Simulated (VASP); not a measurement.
Crystal: Sn3H.

```
Sn H
1.0
     3.47011    0.00000    0.00000
    -1.73506    3.00521    0.00000
     0.00000    0.00000   10.84623
Sn H
3 1
Direct
  0.00000 0.00000 0.00000
  0.66667 0.33333 0.73091
  0.66667 0.33333 0.26909
  0.00000 0.00000 0.50000
```

The cell was generated, and may not be a known phase.

```yaml
Program: VASP 6.6.1
Task: relaxation of cell and atoms
Functional: PBE
Potentials_or_basis: VASP PAW PBE potentials, release 64 (Sn_d, H)
Cutoff: 600 eV
k_mesh: 6 × 6 × 2
Occupations: gaussian, width 0.1 eV
Spin: no spin polarisation
```

At the start: pressure -5.0 GPa; volume 28.28 Å³/atom.

How do energy, volume and symmetry change on relaxing?

Over 21 steps the energy falls by 286.0 meV/atom and the volume is 21.88 Å³/atom (-22.6 %); space group P-6m2 (No. 187, to 0.1 Å) before and after.

Step by step:
```
step  energy change (eV)  largest force (eV/Å)  pressure (GPa)  volume (Å³)
   1              0.0000                0.5413           -4.97       113.11
   2             -0.3466                0.8268           -1.59        99.35
   3             -0.3901                0.9610            0.56        93.97
   4             -0.5039                0.8519            0.57        92.82
   5             -0.8225                0.7316            0.84        89.24
   6             -0.8476                1.4465            5.26        81.58
   7             -0.9435                0.6752            1.09        87.14
   8             -1.0747                0.3476            1.94        84.40
   9             -1.0636                0.1539            3.10        83.06
  10             -1.0817                0.2152            2.28        83.91
  11             -1.0591                0.1092           -2.62        93.37
  12             -1.1132                0.0668           -0.12        87.86
  13             -1.1132                0.0710           -0.09        87.75
  14             -1.1132                0.0737           -0.04        87.68
  15             -1.1170                0.0798           -0.10        87.79
  16             -1.1244                0.1263           -0.32        87.93
  17             -1.1405                0.1310           -0.36        88.16
  18             -1.1405                0.1368           -0.39        88.14
  19             -1.1427                0.0745            0.06        87.54
  20             -1.1427                0.0722            0.06        87.52
  21             -1.1439                0.0192            0.05        87.52
```

Final structure:
```cif
data_structure
_symmetry_space_group_name_H-M 'P 1'
_symmetry_Int_Tables_number 1
_cell_length_a 3.3446
_cell_length_b 3.3446
_cell_length_c 9.0348
_cell_angle_alpha 90.000
_cell_angle_beta 90.000
_cell_angle_gamma 120.000
_cell_volume 87.52
loop_
_atom_site_label
_atom_site_type_symbol
_atom_site_fract_x
_atom_site_fract_y
_atom_site_fract_z
_atom_site_occupancy
Sn1 Sn 0.00000 0.00000 0.00000 1
Sn2 Sn 0.66667 0.33333 0.67253 1
Sn3 Sn 0.66667 0.33333 0.32747 1
H1 H 0.00000 0.00000 0.50000 1
```

Caveat: the volume moved by over 15 % at a fixed basis, so the end points are rough; the highest band isn't always empty, so the run may have too few bands.

Timing: the PBE cell relaxation behind this (4 atoms in its input) took 4.9 min on one MPI rank of Intel Xeon 6975P-C (Granite Rapids). The command was `mpirun -np 1 vasp_std > vasp.out`. The host was shared with other jobs.

Checking the settings:

The output of the VASP run above holds a warning:

```
Your highest band is occupied at some k-points! Unless you are
performing a calculation for an insulator or semiconductor, without
unoccupied bands, you have included TOO FEW BANDS!! Please increase
the parameter NBANDS in file INCAR to ensure that the highest band
is unoccupied at all k-points. It is always recommended to include
a few unoccupied bands to accelerate the convergence of
molecular-dynamics runs (even for insulators or semiconductors),
since the presence of unoccupied bands improves wavefunction
prediction and helps to suppress 'band-crossings'.
```

With 25 bands the highest one wasn't always empty. A run without an empty band can't tell whether further states should be occupied, and if they should, its results are off.

So the calculation was run again with this line in the INCAR, and nothing else changed:

```
NBANDS = 35
```

The warning no longer appears.

|  | first run | second run |
| --- | --- | --- |
| relaxed volume per atom (Å³) | 21.88 | 21.88 |
| relaxed length of the first cell vector (Å) | 3.345 | 3.355 |
| relaxed length of the third cell vector (Å) | 9.035 | 8.976 |

The relaxed cell differs a little between the runs, which may also reflect where each relaxation stopped.

Both runs used VASP 6.6.1, the later one in a build with local bug fixes that don't change this comparison. The second took 13 min on one core of an Intel Xeon Platinum 8375C, on a shared host.
